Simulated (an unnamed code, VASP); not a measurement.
# MgSi2N2 in VASP and in the unnamed code

File INCAR:

```
ALGO     = Normal         # electronic algorithm
EDIFF    = 1E-7           # SCF threshold, eV
EDIFFG   = -0.04          # ionic threshold
ENCUT    = 600            # plane-wave cutoff, eV
GGA      = PE             # functional
GGA_COMPAT= False        
IBRION   = 2              # ionic algorithm
ISIF     = 3              # what is computed and relaxed
ISMEAR   = 0              # smearing method
LASPH    = True           # aspherical terms in the spheres
LCHARG   = False          # write CHGCAR
LREAL    = False          # projectors in reciprocal space
LWAVE    = False          # write WAVECAR
NELM     = 120            # most SCF steps
NELMIN   = 4            
NSW      = 90             # ionic steps
PREC     = Accurate       # precision mode
SIGMA    = 0.1            # smearing width, eV
```

The input KPOINTS:

```
k-points
0
Gamma
  6 6 6
```

File POSCAR:

```
MgSi2N2
1.0
    4.3112343680      0.0000000000      0.0000000000
   -2.1556171840      3.7336384844      0.0000000000
    0.0000000000      0.0000000000      3.6508700920
Mg Si N
1 2 2
Direct
    0.0000000000      0.0000000000      0.0000000000
    0.3333333333      0.6666666667      0.5000000000
    0.6666666667      0.3333333333      0.5000000000
    0.3333333333      0.6666666667      0.0000000000
    0.6666666667      0.3333333333      0.0000000000
```

Input for the unnamed code:

```yaml
crystal:
  lattice:
    - [4.311234368, 0.0, 0.0]
    - [-2.155617184, 3.7336384844, 0.0]
    - [0.0, 0.0, 3.650870092]
  atoms:
    - { symbol: Mg, position: [0.0, 0.0, 0.0] }
    - { symbol: Si, position: [0.3333333333, 0.6666666667, 0.5] }
    - { symbol: Si, position: [0.6666666667, 0.3333333333, 0.5] }
    - { symbol: "N", position: [0.3333333333, 0.6666666667, 0.0] }
    - { symbol: "N", position: [0.6666666667, 0.3333333333, 0.0] }
basis:
  ecutwfc: 420
kpoints:
  mp_grid: { grid: [6, 6, 6] }
hamiltonian:
  xc: pbe
scf:
  occupations: { method: gaussian, width: 0.1 }
  lower_state_search: "off"
output:
  forces: true
  stress: true
  eigenvalues: true
relax:
  adjacent_minimum: "off"
  f_tol: 0.04
  max_steps: 70
  cell: { stress_tol: 0.4 }
```

Alike in both runs: task relaxation of cell and atoms; functional PBE; k mesh 6 × 6 × 6; occupations gaussian, width 0.1 eV; no spin polarisation.

```csv
,VASP,unnamed code
version,VASP 6.6.1,unnamed code
potentials or method,"VASP PAW PBE potentials, release 64 (Mg_sv, Si, N), cutoff 600 eV","scalar-relativistic, plane waves, PAW"
valence electrons in the cell,28,28
```

```csv
,VASP,unnamed code,unnamed code less VASP
"gap on the k mesh at the Fermi level, each at its own relaxed structure (eV)",none,none,-
relaxed volume (Å³/atom),12.48,12.52,+0.038
relaxed cell length with the largest relative difference (Å),4.586,4.594,+0.0078
```

A gap of «none» marks a metal or a gap that the smearing closes.

Noted on VASP's run: the cutoff is short for stress, so the pressure is rough.

Follow-up:

There is a fault in the input of the VASP run above. ENCUT = 600 eV leaves little margin over the default cutoff (ENMAX) of the Mg_sv potential. An incomplete basis shows most in the stress, where it acts as a false pressure (Pulay stress), and so also in a relaxed cell. The usual choice for stresses is about 1.3 times the largest ENMAX.

So the calculation was run again with this line in the INCAR, and nothing else changed:

```
ENCUT = 650
```

|  | first run | second run |
| --- | --- | --- |
| relaxed volume per atom (Å³) | 12.48 | 12.49 |
| relaxed length of the first cell vector (Å) | 4.586 | 4.588 |

Here the values hardly move, which could only be known by checking.

Both runs used VASP 6.6.1, the later one in a build with local bug fixes that don't change this comparison.

Launch commands:

- VASP: `mpirun -np 1 vasp_std > vasp.out`
- unnamed code: `dft run input.yaml --threads 1 --pin off --max-ram 2560MiB --backend cpu --events-out ev --progress --plain --runs-dir out`
